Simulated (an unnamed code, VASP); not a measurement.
**Si: VASP beside the unnamed code**

Wanted: the spread between two codes on one cell, functional and k mesh. The cell is taken from a series of VASP runs on this material, whose earlier steps may have relaxed, scaled or displaced it; both programs get it as it stands. Valence electrons are named where the data sets of a main pair hold unlike numbers.

Calculated with the unnamed code; plane waves, with VASP 6.6.1 beside it; LDA.

**1. The starting structure**

It takes space group I4_1/amd (No. 141, tetragonal). The conventional cell has a = 3.801 Å, b = 3.801 Å, c = 5.424 Å, α = 90.00°, β = 90.00°, γ = 90.00°. Nearest to Si lie 4 Si at 2.33 Å.

**2. The unnamed code: single point, LDA**

The unnamed code runs on its default PAW (the set named soft_2) files.

With cell and atoms fixed, the geometry can't cause a difference; cores, projectors, grids and the points listed under the comparison can.

The input, input.yaml:

```yaml
crystal:
  lattice:
    - [0.0, 2.68789382, 2.712239479]
    - [2.68789382, 0.0, 2.712239479]
    - [2.68789382, 2.68789382, 0.0]
  atoms:
    - { symbol: Si, position: [0.0, 0.0, 0.0] }
    - { symbol: Si, position: [0.25, 0.25, 0.25] }
hamiltonian:
  xc: lda
  pseudopotentials: { kind: paw }
kpoints:
  mp_grid: { grid: [8, 8, 8] }
scf:
  occupations: { method: gaussian, width: 0.02 }
  n_extra_bands: 4
output:
  forces: true
  stress: true
  eigenvalues: true
```

Started as:

```sh
dft run input.yaml --threads 2 --pin off --max-ram 4608MiB --backend cpu --events-out ev --progress --plain --runs-dir out
```

Numbers of over 12 decimals in the logs are rounded to 6 here.

The log of the run:

```text
scf.n_extra_bands = 4 over 4 filled bands (N_el = 8.0): the run solves 8 bands
Engine: dft, aarch64-unknown-linux-gnu
Pseudopotentials: kind: paw
Pseudopotential: Si, paw, valence charge 4, recommended cutoff 420 eV (normal), Si.paw
Functional definition: SPW92
  exchange = slater_x
  correlation = pw_c
Crystal: 2 atoms, lattice volume = 39.191 Å³
Basis set: ecut = 420 eV, 749 PW (Γ)
Bands: 8, of which v1, the nominal top of the filled ones, is band 4 counted from 1 (3 counted from 0)
Symmetry: 16 space group operations
Space group: I41/amd (ITA 141), of the structure as read, at distance tolerance 3.4e-5 Å
k-points: 59 of 512
Non-local potential: Si, projectors of the file, l = 0: 2, l = 1: 2, l = 2: 2
PAW form: soft (Blöchl's): semilocal exchange-correlation on the pseudo side does not see the compensation charge
PAW frozen core: Si, regenerated for the run's functional, and the local potential with it (the file was generated under x = pbe(κ = 0.804, μ = 0.219515), c = pbe(β = 0.066725))
PAW one-centre angular grid: Si, 110 points (default); XC on 64 Gauss nodes
Initial density: superposition of atomic densities (neutral atoms: chi_scale 0, normalization atom), corrected by the library's trained network
Initial wavefunctions: pseudopotential atomic-orbital guess
Functional: x = slater, c = lda
SCF iter   1: F=—  HF=-1217.292129 eV  |F-HF|=—  |Δ(HF+E_count)|=         —  Δρ=4.15e-3  dr2=4.01e-3  ethr=1.77e-3  ⟨swp⟩=6.3  Hψ=4281  notcnv=0
preconditioner: auto → none  [insulator: Δε(μ)=0.444 eV  Ē_g=9.517 eV  σ=0.020 eV  W_gap=1.00  n_scr=8 (ndim 8)  ℏωp=16.8 eV  f_vac=0.000  D(μ)=0.00/eV (n_scr^D=0)  ε∞_Penn≈4.1]
SCF iter   2: F=—  HF=-1217.291498 eV  |F-HF|=—  |Δ(HF+E_count)|=   6.31e-4  Δρ=1.91e-3  dr2=8.21e-4  ethr=5.02e-5  ⟨swp⟩=2.4  Hψ=1140  notcnv=0
SCF iter   3: F=—  HF=-1217.291331 eV  |F-HF|=—  |Δ(HF+E_count)|=   1.67e-4  Δρ=1.02e-4  dr2=3.38e-6  ethr=1.03e-5  ⟨swp⟩=1.5  Hψ=569  notcnv=0
SCF iter   4: F=—  HF=-1217.291331 eV  |F-HF|=—  |Δ(HF+E_count)|=   6.79e-7  Δρ=2.56e-5  dr2=2.70e-7  ethr=4.22e-8  ⟨swp⟩=2.2  Hψ=710  notcnv=0
iter 5 did not close the SCF: its close was put off for the readings that it lacked (scf_convergence_deferred on its scf_iter line)
SCF iter   5: F=-1217.291331 eV  HF=-1217.291331 eV  |F-HF|=6.09e-9  |Δ(HF+E_count)|=   9.36e-8  Δρ=6.75e-6  dr2=1.38e-8  ethr=3.38e-9  ⟨swp⟩=2.0  Hψ=708  notcnv=0
SCF iter   6: F=-1217.291331 eV  HF=-1217.291331 eV  |F-HF|=1.82e-12  |Δ(HF+E_count)|=   4.17e-9  Δρ=2.28e-7  dr2=1.14e-11  ethr=1.73e-10  ⟨swp⟩=2.0  Hψ=1553  notcnv=0
SCF 1 converged in 6 iterations: F = -1217.291331 eV  dr2 = 1.14e-11
  greatest PAW one-centre occupation: 0.641 electrons in one spin orbital (limit 2), on the Si atom at site 1 (counted from 0), in its partial waves of l = 0
SCF converged after 6 iterations
Free energy (F): -1217.291331 eV
Harris-Foulkes:  -1217.291331 eV  (|F-HF|=1.82e-12)
Internal energy: -1217.291331 eV  (E = F + TS)
E sigma→0 (E₀):  -1217.291331 eV
Fermi energy:    6.517577 eV
--- Per-component energies (eV) ---
  E_band       = 9.153588
  E_kinetic    = 81.675651
  E_local      = -55.591630  (includes V_loc(G=0)·N_el)
  E_nonlocal   = 54.339756
  E_hartree    = 14.632080
  E_xc         = -109.946197
  E_vxc        = -94.683835  (∫ρ·V_xc dr)
  E_paw        = -972.393439  (= ΣΔE_a)
  E_vpaw       = -5.850514  (= ΣTr[D̂ρ^β])
  E_aug_tail   = 0.000011  (compensation charges beyond the density's cutoff)
  E_ewald      = -230.176223
  E_core_change = 0.168661  (= ΣΔE_core)
  E_smearing   = -0.000000  (= −TS)
  E_closure    = 0.000000  (closes the sum)
  Σ components = -1217.291331   (vs F -1217.291331, Δ=0.00e0)
--- Forces (eV/Å), atoms counted from 1 ---
  atom   1  Si     0.00000000     0.00000000     0.00000000
  atom   2  Si     0.00000000     0.00000000     0.00000000
  max |Σ_I F_I| component: 5.55e-17 eV/Å
--- Stress (GPa, compression-positive) ---
        0.846214       0.000000       0.000000
        0.000000       0.846214      -0.000000
        0.000000       0.000000      -0.038676
  P = ⅓ Tr σ = 0.5513 GPa (5.513 kbar)
--- Band table (eV; the first three rows and the last of 59) ---
  k-point 0: bands = ["-5.8336", "6.2367", "6.3012", "6.3012", "8.8039", "8.8039", "8.8356", "9.7055"]
  k-point 1: bands = ["-5.6256", "4.6571", "5.9587", "6.0095", "8.7559", "9.2392", "9.2561", "11.0335"]
  k-point 2: bands = ["-5.0181", "2.2932", "5.4729", "5.5406", "8.2714", "9.7495", "9.7751", "13.2023"]
  k-point 58: bands = ["-1.6489", "-1.6489", "3.4177", "3.4177", "6.8927", "6.8927", "16.4448", "16.4448"]
```

Wall time 1.3 s (2 threads of Arm Neoverse N1, shared host); peak memory 0.26 GiB.

The column dr2 measures how far the density is from self-consistency, as an energy; F and HF (Harris–Foulkes) agree once it is small.

The run ends at a pressure of 0.55 GPa.

**3. VASP: single point, LDA**

The same cell, functional (in two slightly different forms), mesh and smearing now go to VASP, with its own data sets.

Lines of VASP's logs that name or quote its potential files are left out.

The input, INCAR:

```
SYSTEM = Si
PREC = Accurate
ENCUT = 450
EDIFF = 1E-06
NELM = 100
ISMEAR = 0
SIGMA = 0.02
LREAL = .FALSE.
ALGO = Normal
GGA = CA
NBANDS = 9
LWAVE = .FALSE.
LCHARG = .FALSE.
KPAR = 4
```

The input, POSCAR:

```
Si
1.0
    0.0000000000      2.6878938200      2.7122394790
    2.6878938200      0.0000000000      2.7122394790
    2.6878938200      2.6878938200      0.0000000000
Si
2
Direct
    0.0000000000      0.0000000000      0.0000000000
    0.2500000000      0.2500000000      0.2500000000
```

The input, KPOINTS:

```
Automatic mesh
0
Gamma
8 8 8
0 0 0
```

The input, KPOINTS_OPT:

```
Line mode
6
Line-mode
Reciprocal
  0.00000000   0.00000000   0.00000000
  0.02158332   0.02158332   0.00000000

  0.00000000   0.00000000   0.00000000
  0.00000000  -0.02138958  -0.02138958

  0.31000000   0.31000000   0.00000000
  0.50000000   0.50000000   0.00000000

  0.00000000   0.31000000   0.31000000
  0.00000000   0.50000000   0.50000000

  0.45000000   0.45000000   0.45000000
  0.50000000   0.50000000   0.50000000

  0.45000000   0.00000000   0.00000000
  0.50000000   0.00000000   0.00000000

  0.42500000   0.42500000   0.00000000
  0.42500000   0.44638958   0.02138958

  0.50000000   0.50000000   0.50000000
  0.48487528   0.51512472   0.50000000
```

Potentials, in the order of the species: Si (LDA family, release 64).

Started as:

```sh
mpirun -np 4 vasp_std
```

The log of the run:

```text
[banner, memory and clock lines left out]
running    4 mpi-ranks, on    1 nodes
 distrk:  each k-point on    1 cores,    4 groups
 distr:  one band on    1 cores,    1 groups

 POSCAR found type information on POSCAR Si
 POSCAR found :  1 types and       2 ions
 LDA part: xc-table for (Slater(with rela. corr.)+CA(PZ))
 , standard interpolation
 POSCAR, INCAR and KPOINTS ok, starting setup
 FFT: planning ... GRIDC
 FFT: planning ... GRID_SOFT
 FFT: planning ... GRID
 WAVECAR not read
 entering main loop
       N       E                     dE             d eps       ncg     rms          rms(c)
DAV:   1     0.472046209732E+01    0.47205E+01   -0.30614E+03  1062   0.616E+02
DAV:   2    -0.117398209990E+02   -0.16460E+02   -0.15803E+02  1555   0.804E+01
DAV:   3    -0.121875555378E+02   -0.44773E+00   -0.44628E+00  1303   0.128E+01
DAV:   4    -0.121909368915E+02   -0.33814E-02   -0.33810E-02  1605   0.137E+00
DAV:   5    -0.121909435588E+02   -0.66673E-05   -0.66670E-05  1368   0.475E-02    0.515E+00
DAV:   6    -0.120001330551E+02    0.19081E+00   -0.12522E-01  1177   0.162E+00    0.309E+00
DAV:   7    -0.119143363183E+02    0.85797E-01   -0.21759E-01  1177   0.219E+00    0.256E-01
DAV:   8    -0.119144002976E+02   -0.63979E-04   -0.71874E-03  1163   0.566E-01    0.737E-02
DAV:   9    -0.119143787006E+02    0.21597E-04   -0.21906E-04  1470   0.917E-02    0.607E-02
DAV:  10    -0.119143831567E+02   -0.44562E-05   -0.13102E-05  1256   0.243E-02    0.332E-02
DAV:  11    -0.119143830994E+02    0.57365E-07   -0.66089E-07   864   0.543E-03
   1 F= -.11914383E+02 E0= -.11914383E+02  d E =-.509160E-19
 Start KPOINTS_OPT (optional k-point list driver)
k-point batch [1-48\48]
       N       E                     dE             ncg
DAV:   1     0.160834771234E+04   -0.78411E+04      864
DAV:   2     0.773763294788E+03   -0.83458E+03     1322
DAV:   3     0.754683521979E+03   -0.19080E+02     1152
DAV:   4     0.754552333587E+03   -0.13119E+00     1183
DAV:   5     0.754550905732E+03   -0.14279E-02     1204
DAV:   6     0.754550893795E+03   -0.11937E-04     1246
DAV:   7     0.754550893682E+03   -0.11241E-06     1072
```

Parts of OUTCAR (step 3):

```text
ion  position               nearest neighbor table
   1  0.000  0.000  0.000-   2 2.33   2 2.33   2 2.33   2 2.33
   2  0.250  0.250  0.250-   1 2.33   1 2.33   1 2.33   1 2.33

  LATTYP: Found a body centered tetragonal cell.
 ALAT       =     3.8012558945
 C/A-ratio  =     1.4270228337

 Subroutine GETGRP returns: Found 16 space group operations
 (whereof  8 operations were pure point group operations)

The static configuration has the point symmetry D_2d.
 The point group associated with its full space group is D_4h.

 Found     59 irreducible k-points:

   k-points           NKPTS =     59   k-points in BZ     NKDIM =     59   number of bands    NBANDS=      9

   dimension x,y,z NGX =    28 NGY =   28 NGZ =   28
   dimension x,y,z NGXF=    56 NGYF=   56 NGZF=   56

   ENCUT  =  450.0 eV  33.07 Ry    5.75 a.u.   6.60  6.60  6.57*2*pi/ulx,y,z

   NELECT =       8.0000    total number of electrons

 k-points in reciprocal lattice and weights: Automatic mesh
   0.00000000  0.00000000  0.00000000       0.002
   0.12500000  0.00000000  0.00000000       0.016
   0.25000000  0.00000000  0.00000000       0.016
   0.37500000  0.00000000  0.00000000       0.016
   0.50000000  0.00000000  0.00000000       0.008
   0.12500000  0.12500000  0.00000000       0.004
   0.25000000  0.12500000  0.00000000       0.016
   0.37500000  0.12500000  0.00000000       0.016
   0.50000000  0.12500000  0.00000000       0.016
[...]
-0.37500000  0.12500000  0.50000000       0.008
  -0.25000000  0.25000000  0.50000000       0.004

 average (electrostatic) potential at core
       1 -84.6464       2 -84.6464

 E-fermi :   6.1315

 k-point     1 :       0.0000    0.0000    0.0000
  band No.  band energies     occupation
      1      -6.1128      2.00000
      2       5.9499      2.00000
      3       6.0142      2.00000
      4       6.0142      2.00000
      5       8.5149      0.00000
      6       8.5149      0.00000
      7       8.5467      0.00000
      8       9.4481      0.00000
      9      13.6618      0.00000

 k-point     2 :       0.1250    0.0000    0.0000
  band No.  band energies     occupation
      1      -5.9048      2.00000
      2       4.3732      2.00000
      3       5.6718      2.00000
      4       5.7225      2.00000
      5       8.4746      0.00000
      6       8.9505      0.00000
      7       8.9674      0.00000
      8      10.7661      0.00000
      9      13.1522      0.00000

 k-point     3 :       0.2500    0.0000    0.0000
  band No.  band energies     occupation
      1      -5.2972      2.00000
      2       2.0101      2.00000
      3       5.1861      2.00000
      4       5.2537      2.00000
      5       7.9934      0.00000
      6       9.4601      0.00000
      7       9.4858      0.00000
      8      12.9283      0.00000
      9      13.1500      0.00000

  Total        0.2185668      0.2185668      0.0020220      0.0000000     -0.0000000      0.0000000
  in kB        8.9353699      8.9353699      0.0826621      0.0000000     -0.0000000      0.0000000
  external PRESSURE =       5.9844673 kB  Pullay stress =       0.0000000 kB

  energy-cutoff  :      450.00
  volume of cell :       39.19
      direct lattice vectors                 reciprocal lattice vectors
     0.000000000  2.687893820  2.712239479    -0.186019253  0.186019253  0.184349503
     2.687893820  0.000000000  2.712239479     0.186019253 -0.186019253  0.184349503
     2.687893820  2.687893820  0.000000000     0.186019253  0.186019253 -0.184349503

 POSITION                                       TOTAL-FORCE (eV/Angst)
 -----------------------------------------------------------------------------------
      0.00000      0.00000      0.00000        -0.000000     -0.000000     -0.000000
      1.34395      1.34395      1.35612         0.000000      0.000000      0.000000
 -----------------------------------------------------------------------------------
    total drift:                                0.000000      0.000000     -0.000000

  FREE ENERGIE OF THE ION-ELECTRON SYSTEM (eV)
  ---------------------------------------------------
  free  energy   TOTEN  =       -11.9143830994 eV

  energy  without entropy=      -11.9143830994  energy(sigma->0) =      -11.91438310

[... 3 further parts left out ...]
```

The gap is read at the computed k points alone, so it is an upper bound if they miss the band edges.

**4. Comparison**

Known differences besides the potentials themselves: the two LDA forms differ slightly; the cutoff is 420 eV in the unnamed code and 450 eV in VASP; VASP's log shows a relativistic correction to its local exchange, the unnamed code's none. Total energies have different zeros and are not compared.

Both answers:

```
                                                     quantity  unnamed  VASP  difference
                                               pressure (GPa)    0.55   0.60       -0.05
gap as sampled (VASP's with further points off the mesh) (eV)   0.433  0.382      +0.052
```

The unnamed code's pressure holds a Pulay correction of 0.05 GPa; VASP's holds none.

**5. Outcome**

```json
{
 "difference in gap as sampled (VASP's with further points off the mesh) (single point, LDA)": "0.052 eV"
}
```

The difference in gap as sampled (VASP's with further points off the mesh) is 0.052 eV (single point, LDA), within the 0.08 eV picked in this series as the mark of a large difference. 1 further pair of this series is not shown here. Such differences can come from data sets, numerical settings and the points named under the comparisons, not from the functional's error against experiment.

**Rerun: two gaps read on unlike k points**

Besides its 8×8×8 mesh, VASP's single point in step 3 was given 48 more k points in KPOINTS_OPT, and its gap of 0.382 eV was read over all of them. It found its conduction bottom at (0, 0.424, 0.424), off the mesh. The unnamed code's gap is read on the mesh alone, so a comparison of the two mixes the programs' difference with one of sampling.

Below, "first run" is VASP's single point in step 3. The rerun leaves KPOINTS_OPT out, so that both programs see the same points.

Started by `mpirun -np 4 vasp_std`, the last run ends with:

```text
DAV:   9    -0.119143787006E+02    0.21597E-04   -0.21906E-04  1470   0.917E-02    0.607E-02
DAV:  10    -0.119143831567E+02   -0.44561E-05   -0.13102E-05  1256   0.243E-02    0.332E-02
DAV:  11    -0.119143830994E+02    0.57307E-07   -0.66089E-07   864   0.543E-03
   1 F= -.11914383E+02 E0= -.11914383E+02  d E =-.509160E-19
```

The runs side by side:

| run | k mesh | extra k points | gap (eV) |
| --- | --- | --- | --- |
| first run | 8×8×8 | 48 | 0.382 |
| the same again | 8×8×8 | 48 | 0.382 |
| rerun | 8×8×8 | 0 | 0.432 |

The first run was on 4 MPI ranks of Intel Xeon 6975P-C (Granite Rapids), shared host. The later ones used another build of VASP 6.6.1, on AMD EPYC (Zen 4) in virtual machines on shared hosts.

On the mesh alone VASP's gap is 0.432 eV. The first run's 0.382 eV is the better estimate of the gap itself, since it saw more of the zone, but only the rerun's can be set beside the unnamed code's (differences are the unnamed code less VASP):

| gap (eV) | unnamed code | VASP, first | VASP, rerun | difference, first | difference, rerun |
| --- | --- | --- | --- | --- | --- |
| LDA single point (step 3) | 0.433 | 0.382 | 0.432 | +0.052 | +0.001 |

For this pair, the last column replaces the difference in the gap given above, and any verdict drawn from it.

[Lines on the potential files, build, host, timing and source positions are cut from VASP's logs without a mark.]

[Logs are printed without paths, hosts, clocks, repeated set-up lines and the standing remarks that a program may print on its own settings, such as how far it seeks lower states.]

[Hosts, paths, dates, database ids (printed as entryN), source tags and the programs' standing remarks are cut or masked in the printed files.]

[VASP runs that did not converge can be left out without a line of their own.]
